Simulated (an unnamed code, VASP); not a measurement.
# ZrSeS (1T-ZrSSe 6 layers, AA) in two plane-wave programs

One calculation is typed for both programs; each brings its own data sets. How far apart do they land? The cell is taken from a series of runs on this material, whose earlier steps may have relaxed, scaled, displaced or heated it; both programs get it as it stands.

Method: plane waves, with VASP 6.6.1 beside it; PBE with D3(BJ), in the unnamed code.

## (1) The structure

The cell holds 18 atoms: 6 Se, 6 Zr and 6 S. Cell: a = 3.688 Å, b = 3.688 Å, c = 50.516 Å, α = 90.0°, β = 90.0°, γ = 120.0°. Vacuum lies along c.

## (2) VASP: single point, PBE with D3(BJ)

A single point takes one fixed geometry, so differences don't come from the geometry; what else differs is listed under the comparison.

Lines of VASP's logs that name or quote its potential files are left out.

Contents of INCAR:

```
SYSTEM = ZrSeS
PREC = Accurate
ENCUT = 400
EDIFF = 1E-06
NELM = 120
ISMEAR = -1
SIGMA = 0.02585
LREAL = .FALSE.
ALGO = Normal
GGA = PE
IVDW = 12
NBANDS = 90
LASPH = .TRUE.
LORBIT = 11
LWAVE = .FALSE.
LCHARG = .FALSE.
ISIF = 2
LDIPOL = .TRUE.
IDIPOL = 3
DIPOL = 0.5 0.5 0.501
LVHAR = .TRUE.
GGA_COMPAT = .FALSE.
EFERMI = MIDGAP
NELMDL = -8
KPAR = 4
```

Contents of POSCAR:

```
ZrSeS
1.0
    3.6879538401      0.0000000000      0.0000000000
   -1.8439769200      3.1938617135      0.0000000000
    0.0000000000      0.0000000000     50.5158721219
Se Zr S
6 6 6
Direct
    0.6666666667      0.3333333333      0.1781618256
    0.6666666667      0.3333333333      0.2950245988
    0.6666666667      0.3333333333      0.4115581242
    0.6666666667      0.3333333333      0.5280701011
    0.6666666667      0.3333333333      0.6446126862
    0.6666666667      0.3333333333      0.7613353586
    0.0000000000      1.0000000000      0.2108696790
    0.0000000000      1.0000000000      0.3276179500
    0.0000000000      1.0000000000      0.4441461500
    0.0000000000      1.0000000000      0.5606576401
    0.0000000000      1.0000000000      0.6772021492
    0.0000000000      1.0000000000      0.7939590209
    0.3333333334      0.6666666666      0.2386952132
    0.3333333334      0.6666666666      0.3554525543
    0.3333333334      0.6666666666      0.4719802949
    0.3333333334      0.6666666666      0.5884916463
    0.3333333334      0.6666666666      0.7050396455
    0.3333333334      0.6666666666      0.8218381744
```

Contents of KPOINTS:

```
Automatic mesh
0
Gamma
12 12 1
0 0 0
```

The projector-augmented-wave data sets are Se, Zr_sv and S (PBE family, release 64).

Run with:

```bash
mpirun -np 4 vasp_std
```

Numbers of over 12 decimals in the logs are rounded to 6 here.

Log:

```text
[banner, memory and clock lines left out]
running    4 mpi-ranks, on    1 nodes
 distrk:  each k-point on    1 cores,    4 groups
 distr:  one band on    1 cores,    1 groups

 POSCAR found type information on POSCAR SeZrS
 POSCAR found :  3 types and      18 ions
|                                                                             |
|               ----> ADVICE to this user running VASP <----                  |
|                                                                             |
|     You have a (more or less) 'large supercell' and for larger cells it     |
|     might be more efficient to use real-space projection operators.         |
|     Therefore, try LREAL= Auto in the INCAR file.                           |
|     Mind: For very accurate calculation, you might also keep the            |
|     reciprocal projection scheme (i.e. LREAL=.FALSE.).                      |
|                                                                             |

 LDA part: xc-table for (Slater+PW92), standard interpolation
|                                                                             |
|           W    W    AA    RRRRR   N    N  II  N    N   GGGG   !!!           |
|           W    W   A  A   R    R  NN   N  II  NN   N  G    G  !!!           |
|           W    W  A    A  R    R  N N  N  II  N N  N  G       !!!           |
|           W WW W  AAAAAA  RRRRR   N  N N  II  N  N N  G  GGG   !            |
|           WW  WW  A    A  R   R   N   NN  II  N   NN  G    G                |
|           W    W  A    A  R    R  N    N  II  N    N   GGGG   !!!           |
|                                                                             |
|     One of the lattice vectors is very long (>50 A), but AMIN is rather     |
|     large. This can spoil convergence since charge sloshing might occur     |
|     along the long lattice vector. If problems with convergence are         |
|     observed, try to decrease AMIN to a smaller value (e.g. 0.01).          |
|     Note: This warning only applies if the self-consistency cycle is        |
|     used.                                                                   |
|                                                                             |

 POSCAR, INCAR and KPOINTS ok, starting setup
 FFT: planning ... GRIDC
 FFT: planning ... GRID_SOFT
 FFT: planning ... GRID
 WAVECAR not read
 entering main loop
       N       E                     dE             d eps       ncg     rms          rms(c)
DAV:   1     0.115097998053E+04    0.11510E+04   -0.59397E+04  3836   0.116E+03
DAV:   2    -0.428023580545E+01   -0.11553E+04   -0.11172E+04  4162   0.328E+02
DAV:   3    -0.120047431105E+03   -0.11577E+03   -0.11383E+03  4576   0.877E+01
DAV:   4    -0.132193523851E+03   -0.12146E+02   -0.12118E+02  6024   0.253E+01
DAV:   5    -0.133462545900E+03   -0.12690E+01   -0.12688E+01  5172   0.583E+00
DAV:   6    -0.133481959975E+03   -0.19414E-01   -0.19413E-01  5344   0.112E+00
DAV:   7    -0.133482854953E+03   -0.89498E-03   -0.89495E-03  5140   0.212E-01
DAV:   8    -0.133482894952E+03   -0.39999E-04   -0.39999E-04  5152   0.460E-02    0.365E+01
DAV:   9    -0.122983089723E+03    0.10500E+02   -0.37375E+01  3782   0.169E+01    0.172E+01
DAV:  10    -0.160337437381E+03   -0.37354E+02   -0.43967E+01  5258   0.185E+01    0.288E+01
DAV:  11    -0.146815462598E+03    0.13522E+02   -0.32708E+02  5130   0.168E+01    0.202E+01
DAV:  12    -0.143611395724E+03    0.32041E+01   -0.14698E+02  4712   0.185E+01    0.198E+01
DAV:  13    -0.125161414627E+03    0.18450E+02   -0.54896E+01  4686   0.165E+01    0.878E+00
DAV:  14    -0.123865407276E+03    0.12960E+01   -0.80050E+00  4312   0.709E+00    0.521E+00
[...]
DAV:  46    -0.122773239929E+03    0.35580E-03   -0.10315E-04  4784   0.898E-02    0.384E-02
DAV:  47    -0.122773205826E+03    0.34103E-04   -0.18945E-04  3392   0.302E-02    0.416E-02
DAV:  48    -0.122773213932E+03   -0.81057E-05   -0.19746E-05  3880   0.940E-03    0.421E-02
DAV:  49    -0.122773219127E+03   -0.51949E-05   -0.98527E-07  2076   0.283E-03    0.422E-02
DAV:  50    -0.122773200263E+03    0.18864E-04   -0.35525E-07  1964   0.629E-03    0.436E-02
DAV:  51    -0.122773032660E+03    0.16760E-03   -0.45118E-05  5378   0.649E-02    0.625E-02
DAV:  52    -0.122773032930E+03   -0.27035E-06   -0.47354E-05  3370   0.130E-02    0.678E-02
DAV:  53    -0.122773032943E+03   -0.12407E-07   -0.23688E-06  2988   0.368E-03
   1 F= -.12929050E+03 E0= -.12929029E+03  d E =-.423607E-03
```

Hardware: 4 MPI ranks of Intel Xeon Platinum 8488C (Sapphire Rapids), shared host.

Parts of OUTCAR (step 2):

```text
ion  position               nearest neighbor table
   1  0.667  0.333  0.178-   7 2.70   7 2.70   7 2.70
   2  0.667  0.333  0.295-   8 2.69   8 2.69   8 2.69
   3  0.667  0.333  0.412-   9 2.69   9 2.69   9 2.69
   4  0.667  0.333  0.528-  10 2.69  10 2.69  10 2.69
   5  0.667  0.333  0.645-  11 2.69  11 2.69  11 2.69
   6  0.667  0.333  0.761-  12 2.69  12 2.69  12 2.69
   7  0.000  0.000  0.211-  13 2.55  13 2.55  13 2.55   1 2.70   1 2.70   1 2.70
   8  0.000  0.000  0.328-  14 2.55  14 2.55  14 2.55   2 2.69   2 2.69   2 2.69
   9  0.000  0.000  0.444-  15 2.55  15 2.55  15 2.55   3 2.69   3 2.69   3 2.69
  10  0.000  0.000  0.561-  16 2.55  16 2.55  16 2.55   4 2.69   4 2.69   4 2.69
  11  0.000  0.000  0.677-  17 2.55  17 2.55  17 2.55   5 2.69   5 2.69   5 2.69
  12  0.000  0.000  0.794-  18 2.55  18 2.55  18 2.55   6 2.69   6 2.69   6 2.69
  13  0.333  0.667  0.239-   7 2.55   7 2.55   7 2.55
  14  0.333  0.667  0.355-   8 2.55   8 2.55   8 2.55
  15  0.333  0.667  0.472-   9 2.55   9 2.55   9 2.55
  16  0.333  0.667  0.588-  10 2.55  10 2.55  10 2.55
  17  0.333  0.667  0.705-  11 2.55  11 2.55  11 2.55
  18  0.333  0.667  0.822-  12 2.55  12 2.55  12 2.55

  LATTYP: Found a hexagonal cell.
 ALAT       =     3.6879538401
 C/A-ratio  =    13.6975337307

 Subroutine GETGRP returns: Found  6 space group operations
 (whereof  6 operations were pure point group operations)

The static configuration has the point symmetry C_3v.

 Found     19 irreducible k-points:

   k-points           NKPTS =     19   k-points in BZ     NKDIM =     19   number of bands    NBANDS=     90

   dimension x,y,z NGX =    24 NGY =   24 NGZ =  336
   dimension x,y,z NGXF=    48 NGYF=   48 NGZF=  672

   ENCUT  =  400.0 eV  29.40 Ry    5.42 a.u.   6.01  6.01 82.38*2*pi/ulx,y,z

   NELECT =     144.0000    total number of electrons

 k-points in reciprocal lattice and weights: Automatic mesh
   0.00000000  0.00000000  0.00000000       0.007
   0.08333333 -0.00000000  0.00000000       0.042
   0.16666667 -0.00000000  0.00000000       0.042
   0.25000000 -0.00000000  0.00000000       0.042
   0.33333333 -0.00000000  0.00000000       0.042
   0.41666667  0.00000000  0.00000000       0.042
   0.50000000 -0.00000000  0.00000000       0.021
   0.08333333  0.08333333  0.00000000       0.042
   0.16666667  0.08333333  0.00000000       0.083
[...]
0.33333333  0.25000000  0.00000000       0.083
   0.33333333  0.33333333  0.00000000       0.014

 dipolmoment           0.000000      0.000000     -0.026825 electrons x Angstroem

 average (electrostatic) potential at core
       1 -55.3863       2 -55.4994       3 -55.5614       4 -55.6553       5 -55.7634
       6 -55.8395       7 -82.2613       8 -82.3007       9 -82.3605      10 -82.4581
      11 -82.5667      12 -82.6599      13 -89.0483      14 -89.0921      15 -89.1574
      16 -89.2550      17 -89.3567      18 -89.3548

 E-fermi :   2.0456

 k-point     1 :       0.0000    0.0000    0.0000
  band No.  band energies     occupation
    ...
     68       1.7782      1.99994
     69       1.8673      1.99798
     70       1.8673      1.99798
     71       1.9779      1.86415
     72       1.9779      1.86415
     73       2.8130      0.00000
     74       2.8130      0.00000
     75       2.8827      0.00000
     76       2.8827      0.00000
     77       2.9895      0.00000
    ...

 k-point     2 :       0.0833   -0.0000    0.0000
  band No.  band energies     occupation
    ...
     68       1.5022      2.00000
     69       1.5406      2.00000
     70       1.6335      2.00000
     71       1.7406      1.99998
     72       1.7443      1.99998
     73       2.8835      0.00000
     74       2.9530      0.00000
     75       3.0591      0.00000
     76       3.0890      0.00000
     77       3.1558      0.00000
    ...

 k-point     3 :       0.1667   -0.0000    0.0000
  band No.  band energies     occupation
    ...
     68       1.1795      2.00000
     69       1.2490      2.00000
     70       1.3611      2.00000
     71       1.3874      2.00000
     72       1.6043      2.00000
     73       2.7803      0.00000
     74       2.8471      0.00000
     75       2.9542      0.00000
     76       3.0515      0.00000
     77       3.1133      0.00000
    ...

 Edisp (eV)   -6.51747

  Total      -0.03814    -0.03814     0.12796    -0.00000     0.00000     0.00000
  in kB      -0.10270    -0.10270     0.34455    -0.00000     0.00000     0.00000
  external pressure =        0.05 kB  Pullay stress =        0.00 kB

  energy-cutoff  :      400.00
  volume of cell :      595.02
      direct lattice vectors                 reciprocal lattice vectors
     3.687953840  0.000000000  0.000000000     0.271153068  0.156550297  0.000000000
    -1.843976920  3.193861714  0.000000000     0.000000000  0.313100594  0.000000000
     0.000000000  0.000000000 50.515872122     0.000000000  0.000000000  0.019795758

 POSITION                                       TOTAL-FORCE (eV/Angst)
 -----------------------------------------------------------------------------------
      1.84398      1.06462      9.00000        -0.000000      0.000000     -0.017263
      1.84398      1.06462     14.90342        -0.000000     -0.000000     -0.012156
      1.84398      1.06462     20.79022        -0.000000      0.000000     -0.007092
      1.84398      1.06462     26.67592         0.000000      0.000000     -0.002179
      1.84398      1.06462     32.56317        -0.000000      0.000000     -0.003732
      1.84398      1.06462     38.45952        -0.000000      0.000000     -0.008630
      0.00000      0.00000     10.65227         0.000000      0.000000      0.003495
      0.00000      0.00000     16.54991         0.000000     -0.000000     -0.007953
      0.00000      0.00000     22.43643         0.000000     -0.000000     -0.018655
      0.00000      0.00000     28.32211         0.000000      0.000000     -0.027799
      0.00000      0.00000     34.20946         0.000000      0.000000     -0.020742
      0.00000      0.00000     40.10753         0.000000      0.000000     -0.005800
      0.00000      2.12924     12.05790        -0.000000      0.000000      0.012965
      0.00000      2.12924     17.95600        -0.000000     -0.000000      0.018252
      0.00000      2.12924     23.84250         0.000000      0.000000      0.025591
      0.00000      2.12924     29.72817         0.000000      0.000000      0.030939
      0.00000      2.12924     35.61569         0.000000     -0.000000      0.025087
      0.00000      2.12924     41.51587         0.000000     -0.000000      0.015673
 -----------------------------------------------------------------------------------
    total drift:                               -0.000002      0.000001      0.001408

  FREE ENERGIE OF THE ION-ELECTRON SYSTEM (eV)
  ---------------------------------------------------
  free  energy   TOTEN  =      -129.2904984898 eV

  energy  without entropy=     -129.2900748825  energy(sigma->0) =     -129.29028669

 vacuum level on the upper side and lower side of the slab         7.363         7.737

 total charge
# of ion       s       p       d       tot
------------------------------------------
    1        1.465   2.393   0.028   3.886
    2        1.467   2.392   0.030   3.890
    3        1.467   2.392   0.030   3.890
    4        1.467   2.391   0.030   3.889
    5        1.467   2.392   0.030   3.890
    6        1.467   2.394   0.030   3.891
    7        2.172   6.017   1.469   9.658
    8        2.171   6.017   1.474   9.662
    9        2.171   6.017   1.474   9.662
   10        2.171   6.017   1.474   9.663
   11        2.171   6.017   1.475   9.664
   12        2.172   6.018   1.469   9.659
   13        1.346   2.416   0.000   3.761
   14        1.346   2.416   0.000   3.761
   15        1.345   2.417   0.000   3.762
   16        1.345   2.417   0.000   3.762
   17        1.345   2.417   0.000   3.762
   18        1.344   2.419   0.000   3.763
--------------------------------------------------
tot         29.900  64.958   9.016 103.873

[... 3 further parts left out ...]
```

## Going back: the electronic cycle stopped too early

The electronic cycle of VASP's single point in step 2 ended like this:

```text
DAV:  51    -0.122773032660E+03    0.16760E-03   -0.45118E-05  5378   0.649E-02    0.625E-02
DAV:  52    -0.122773032930E+03   -0.27035E-06   -0.47354E-05  3370   0.130E-02    0.678E-02
DAV:  53    -0.122773032943E+03   -0.12407E-07   -0.23688E-06  2988   0.368E-03
```

It met EDIFF = 1e-06 eV while the density's residual, rms(c) in the last column, was still 0.0068. EDIFF only tests the change in energy from one step to the next, and that can pause while the density is still moving.

The rerun has a tighter EDIFF. Changes to INCAR:

```diff
-EDIFF = 1E-06
+EDIFF = 1E-09
-NELM = 120
+NELM = 300
```

VASP rounds the bands to 92 for these ranks. Started by `mpirun -np 16 vasp_std`, it ends with:

```text
DAV: 185    -0.122771864587E+03   -0.81465E-07   -0.16187E-07  3656   0.966E-04    0.163E-02
DAV: 186    -0.122771864552E+03    0.34972E-07   -0.15534E-08  4032   0.440E-04    0.161E-02
DAV: 187    -0.122771864552E+03   -0.20009E-09   -0.32147E-09  2840   0.126E-04
   1 F= -.12928933E+03 E0= -.12928933E+03  d E =-.755704E-05
```

The runs side by side:

| run | EDIFF (eV) | last rms(c) | energy (eV) | largest force (eV/Å) |
| --- | --- | --- | --- | --- |
| first run | 1e-06 | 6.8e-03 | -129.2903 | 0.031 |
| the same again | 1e-06 | 1.4e-02 | -129.2902 | 0.026 |
| test | 1e-08 | 2.9e-03 | -129.2893 | 0.017 |
| rerun | 1e-09 | 1.6e-03 | -129.2893 | 0.016 |

The last two rows agree within 0.0001 eV and 0.001 eV/Å, so these results are converged in this setting to about that. The first run was on 4 MPI ranks of Intel Xeon Platinum 8488C (Sapphire Rapids), shared host. The new runs used another build of VASP 6.6.1, on 16 MPI ranks of AMD EPYC (Zen 4) in a virtual machine, shared host.

Single force components change by up to 0.033 eV/Å. The new values replace the first ones. The other numbers above are still those of the first settings.

[end of part 1 of 2]

[Lines on the potential files, build, host, timing and source positions are cut from VASP's logs without a mark.]

[Logs are printed without paths, hosts, clocks, repeated set-up lines and the standing remarks that a program may print on its own settings, such as how far it seeks lower states.]

[Hosts, paths, dates, database ids (printed as entryN), source tags and the programs' standing remarks are cut or masked in the printed files.]

[VASP runs that did not converge can be left out without a line of their own.]
